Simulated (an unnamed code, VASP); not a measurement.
# AlAs: VASP beside the unnamed code, part 3 of 3

One calculation is typed for both programs; each brings its own data sets. How far apart do they land? The cell is taken from a series of runs on this material, whose earlier steps may have relaxed, scaled, displaced or heated it; both programs get it as it stands.

VASP 6.6.1 and the unnamed code.

So far: VASP: zone-centre phonons, PBEsol, pair 1; the unnamed code: zone-centre phonons, PBEsol, pair 1; Differences; VASP: zone-centre phonons, PBEsol, pair 2; the unnamed code: zone-centre phonons, PBEsol, pair 2; Comparison.

### Step 8. VASP: zone-centre phonons, PBEsol, pair 3

Level of this step: PBEsol; plane waves and PAW (Al, As) (VASP).

Second derivatives magnify differences that forces hide, and they need a tight electronic threshold.

INCAR

```
SYSTEM = AlAs
PREC = Accurate
ENCUT = 500
EDIFF = 1E-08
NELM = 120
ISMEAR = 0
SIGMA = 0.01
LREAL = .FALSE.
ALGO = Normal
GGA = PS
NBANDS = 10
LORBIT = 11
LWAVE = .FALSE.
LCHARG = .FALSE.
ISIF = 2
LDIPOL = .TRUE.
IDIPOL = 3
DIPOL = 0.5 0.5 0.405
LVHAR = .TRUE.
IBRION = 8
LASPH = .TRUE.
GGA_COMPAT = .FALSE.
EFERMI = MIDGAP
NELMDL = -8
KPAR = 2
```

POSCAR

```
AlAs
1.0
    4.0264185226      0.0000000000      0.0000000000
   -2.0132092613      3.4521109196      0.0000000000
    0.0000000000      0.0000000000     24.7000000000
Al As
1 1
Direct
    0.3327235720      0.6654471440      0.4140448028
    0.6672764280      0.3345528560      0.3956717964
```

KPOINTS

```
Automatic mesh
0
Gamma
9 9 1
0 0 0
```

The projector-augmented-wave data sets are Al and As (PBE family, release 64).

Run with:

```console
> mpirun -np 2 vasp_std
```

Numbers of over 12 decimals in the logs are rounded to 6 here.

Output:

```text
[... set-up lines as in an earlier step ...]
 entering main loop
       N       E                     dE             d eps       ncg     rms          rms(c)
DAV:   1     0.423410961913E+02    0.42341E+02   -0.20594E+03   500   0.467E+02
DAV:   2    -0.422140323176E+01   -0.46562E+02   -0.41758E+02   728   0.762E+01
DAV:   3    -0.931913142649E+01   -0.50977E+01   -0.50854E+01   670   0.325E+01
DAV:   4    -0.945147463633E+01   -0.13234E+00   -0.13231E+00   774   0.652E+00
[...]
DAV:  26    -0.890479131846E+01   -0.60191E-07   -0.33421E-10   628   0.762E-05    0.406E-05
DAV:  27    -0.890479134021E+01   -0.21752E-07   -0.18831E-10   626   0.527E-05    0.937E-06
DAV:  28    -0.890479134573E+01   -0.55217E-08    0.24946E-10   738   0.246E-05
   1 F= -.89047913E+01 E0= -.89047913E+01  d E =0.000000E+00
 Linear response reoptimize wavefunctions to high precision
DAV:   1    -0.890479135171E+01   -0.59729E-08    0.27226E-10   520   0.198E-05
DAV:   2    -0.890479135166E+01    0.46043E-10    0.33235E-10   810   0.234E-06
 Linear response DOF=           6
 Linear response progress:
[...]
RMM:  11    -0.459579046792E-01   -0.28769E-07   -0.83299E-10   976   0.246E-05    0.519E-06
RMM:  12    -0.459578785079E-01    0.26171E-07   -0.18208E-09   981   0.169E-05    0.186E-06
RMM:  13    -0.459578740256E-01    0.44824E-08   -0.11570E-09  1010   0.160E-05    0.226E-06
 first order change of Fermi-energy   0.23162E-03
 force on displaced ion       2 direction 2 :  -0.000 -12.859   0.036
 Linear response progress:
  Degree of freedom:   6/  6
       N       E                     dE             d eps       ncg     rms          rms(c)
RMM:   1    -0.588224260823E-01   -0.58822E-01    0.33576E-02  1189   0.895E-01
RMM:   2    -0.587074612240E-01    0.11496E-03   -0.59419E-04   962   0.149E-01    0.601E-02
RMM:   3    -0.583550694976E-01    0.35239E-03   -0.52482E-04   935   0.784E-02    0.279E-02
RMM:   4    -0.584078743889E-01   -0.52805E-04   -0.56412E-05   945   0.273E-02    0.172E-02
[...]
RMM:  20    -0.587560037427E-01   -0.40491E-07   -0.28584E-09   988   0.108E-05    0.496E-07
RMM:  21    -0.587560297980E-01   -0.26055E-07   -0.13069E-09   933   0.108E-05    0.246E-07
RMM:  22    -0.587560307192E-01   -0.92127E-09   -0.15647E-09   927   0.102E-05    0.106E-07
 first order change of Fermi-energy  -0.18236E+00
 force on displaced ion       2 direction 3 :  -0.000   0.037  -5.112
 Linear response finished
```

From OUTCAR (step 8):

```text
  Total        0.2876799      0.5756334      0.0049682      0.0000000     -0.0002876      0.0000000
  in kB        1.3425162      2.6863090      0.0231853      0.0000000     -0.0013419      0.0000000
  external PRESSURE =       1.3506701 kB  Pullay stress =       0.0000000 kB

 POSITION                                       TOTAL-FORCE (eV/Angst)
 -----------------------------------------------------------------------------------
      0.00000      2.29720     10.22691         0.000000     -0.000617      0.012416
      2.01321      1.15491      9.77309        -0.000000      0.000617     -0.012416
 -----------------------------------------------------------------------------------
    total drift:                                0.000000      0.000015      0.000009

[... 1 part as in an earlier step ...]

[... 1 further part left out ...]
```

### Step 9. The unnamed code: zone-centre phonons, PBEsol, pair 3

The same cell, functional and mesh now go to the unnamed code, which takes its cutoff from its data sets.

The cell is taken from a series of runs on this material, whose earlier steps may have relaxed, scaled, displaced or heated it; both programs get it as it stands.

input.yaml

```yaml
crystal:
  lattice:
    - [4.0264185226, 0.0, 0.0]
    - [-2.0132092613, 3.4521109196, 0.0]
    - [0.0, 0.0, 24.7]
  atoms:
    - { symbol: Al, position: [0.332723572, 0.665447144, 0.4140448028] }
    - { symbol: As, position: [0.667276428, 0.334552856, 0.3956717964] }
  periodic: [true, true, false]
kpoints:
  mp_grid: { grid: [9, 9, 1] }
hamiltonian:
  xc: pbesol
  pseudopotentials: { kind: paw, paw: { folder: soft_1 }, xc_functional: pbe }
scf:
  occupations: { method: fixed }
output:
  eigenvalues: true
phonons:
  method: dfpt
```

Run with:

```console
> dft run input.yaml --threads 4 --pin off --max-ram 16384MiB --backend cpu --events-out ev --progress --plain --runs-dir out
```

Output:

```text
[...]
Crystal: 2 atoms, lattice volume = 343.321 Å³
Basis set: ecut = 420 eV, 6771 PW (Γ), exchange–correlation on 54×54×360 points (8 copies of the dense FFT grid, shifted against one another)
Bands: 13, of which v1, the nominal top of the filled ones, is band 9 counted from 1 (8 counted from 0)
Symmetry: 2 space group operations
k-points: 25 of 81 (time reversal used)
[...]
k-point 2: bands = [... 5 lower, -15.8252, -8.2430, -6.7539, -6.3644, -2.4493, -1.4619 (-1.4619°), 0.1175, 0.3537]
  k-point 24: bands = [... 5 lower, -15.2447, -9.7151, -7.6645, -5.9478, -2.4186, -0.2450 (-0.2450°), -0.0784, 0.8134]
  ° read free of the cell's end (the report's vacuum.weakly_bound_levels)
[...]
ASR residual: 6.054e-5 → 0.000e0 eV/Å²; symmetrization residual: 3.982e-6 eV/Å²
  ASR residual per site (eV/Å²): 6.05e-5 5.03e-5
  Γ frequencies (cm⁻¹): 0.00 0.00 0.00 137.60 416.60 416.97
[...]
[key lines of the parts left out:]
SCF converged after 10 iterations
Free energy (F): -5337.292789 eV
Fermi energy:    -5.258781 eV
```

Run time: 22 s. Hardware: 4 threads of Arm Neoverse V1, shared host; peak memory 0.89 GiB.

### Step 10. Comparison

What differs besides the data sets and the points named for the pairs above, as far as they apply: the data sets hold 18 valence electrons in the unnamed code (on its PAW soft_1 files) and 8 in VASP. Total energies have different zeros and are not compared.

Both answers:

```
                              quantity  unnamed   VASP  difference
frequency 1 of the sorted lists (cm⁻¹)     0.0  -118.8      +118.8
```

That frequency is where the two lists differ most. Here are all the zone-centre modes by rising frequency (cm⁻¹; imaginary ones negative). Three are rigid translations and should lie at zero:

```
program                                  modes
 unnamed    0.0, 0.0, 0.0, 137.6, 416.6, 417.0
   VASP  -118.8, 0.0, 0.0, 153.3, 419.5, 419.8
```

Not compared: the zone-centre modes one by one (VASP has an acoustic mode far from zero). Where the cell holds vacuum, a pressure given here is an average over it and none of the material.

### Step 11. What came out

* difference in frequency 1 of the sorted lists (zone-centre phonons, PBEsol, pair 1): 116 cm⁻¹
* difference in frequency 1 of the sorted lists (zone-centre phonons, PBEsol, pair 2): 119 cm⁻¹
* difference in frequency 1 of the sorted lists (zone-centre phonons, PBEsol, pair 3): 119 cm⁻¹

In words: The difference in frequency 1 of the sorted lists is 116 cm⁻¹ (zone-centre phonons, PBEsol, pair 1). The data sets hold unlike numbers of valence electrons (18 in the unnamed code and 8 in VASP), so part of the differences may come from the potentials. What causes the difference of the zone-centre phonons, PBEsol, pair 1 pair stays open here. What causes the difference of the zone-centre phonons, PBEsol, pair 2 pair stays open here. What causes the difference of the zone-centre phonons, PBEsol, pair 3 pair stays open here. 3 further pairs of this series are not shown here. Such differences can come from data sets, numerical settings and the points named under the comparisons, not from the functional's error against experiment.

### Going back: the dipole correction in a response run

Step 2, named below, is in an earlier part.

The input of VASP's phonon run in step 8 combines linear response (IBRION = 8) with the dipole correction (LDIPOL). VASP doesn't warn of that, but in this version the combination can spoil the modes that move atoms along the normal. The modes show it: a free slab can be moved in any direction at no cost, so three of them must be zero, yet only two lie within 10 cm⁻¹ of zero.

The rerun leaves the dipole correction out. Changes to INCAR:

```diff
-LDIPOL = .TRUE.
-IDIPOL = 3
-DIPOL = 0.5 0.5 0.405
-LVHAR = .TRUE.
-KPAR = 2
+KPAR = 4
```

KPAR shares the k points among the ranks. The runs of the test:

| run | LDIPOL |
| --- | --- |
| first run | on |
| rerun | off |
| finite displacements | on |

The modes in cm⁻¹, with imaginary ones negative and each column sorted, so that a row need not be the same vibration throughout:

| no. | first run | rerun | finite displacements | unnamed code, unchanged |
| --- | --- | --- | --- | --- |
| 1 | -118.8 | 0.0 | 0.0 | 0.0 |
| 2 | 0.0 | 0.0 | 0.0 | 0.0 |
| 3 | 0.0 | 0.0 | 0.0 | 0.0 |
| 4 | 153.3 | 135.6 | 136.0 | 137.6 |
| 5 | 419.5 | 419.4 | 419.5 | 416.6 |
| 6 | 419.8 | 419.8 | 419.8 | 417.0 |

Finite displacements (IBRION = 6) are an independent check, and do work with the dipole correction. Row by row, the rerun and that check differ by at most 0.4 cm⁻¹. The first run was on 2 MPI ranks of Intel Xeon Platinum 8375C at 2.90GHz (Ice Lake), shared host. The new runs used another build of VASP 6.6.1, on 4 MPI ranks of AMD EPYC (Zen 3) in a virtual machine, shared host.

Other runs of this study shared this setting, and were rerun too (modes are numbered from the lowest):

| run | quantity | first | rerun |
| --- | --- | --- | --- |
| PBEsol phonon run, first cell vector 4.026 Å (step 2) | mode 1 (cm⁻¹) | -115.9 | 0.0 |
|  | mode 4 (cm⁻¹) | 158.4 | 144.0 |
| PBEsol phonon run, first cell vector 3.986 Å | mode 1 (cm⁻¹) | -118.8 | 0.0 |
|  | mode 4 (cm⁻¹) | 153.3 | 135.6 |

Row by row, the first run and the rerun differ most at no. 1 (-118.8 against 0.0 cm⁻¹) and no. 4 (153.3 against 135.6 cm⁻¹). Row by row, the rerun and the unnamed code differ by at most 2.9 cm⁻¹. The new values replace the first ones. The other numbers above are still those of the first settings.

[Lines on the potential files, build, host, timing and source positions are cut from VASP's logs without a mark.]

[Logs are printed without paths, hosts, clocks, repeated set-up lines and the standing remarks that a program may print on its own settings, such as how far it seeks lower states.]

[Hosts, paths, dates, database ids (printed as entryN), source tags and the programs' standing remarks are cut or masked in the printed files.]

[VASP runs that did not converge can be left out without a line of their own.]
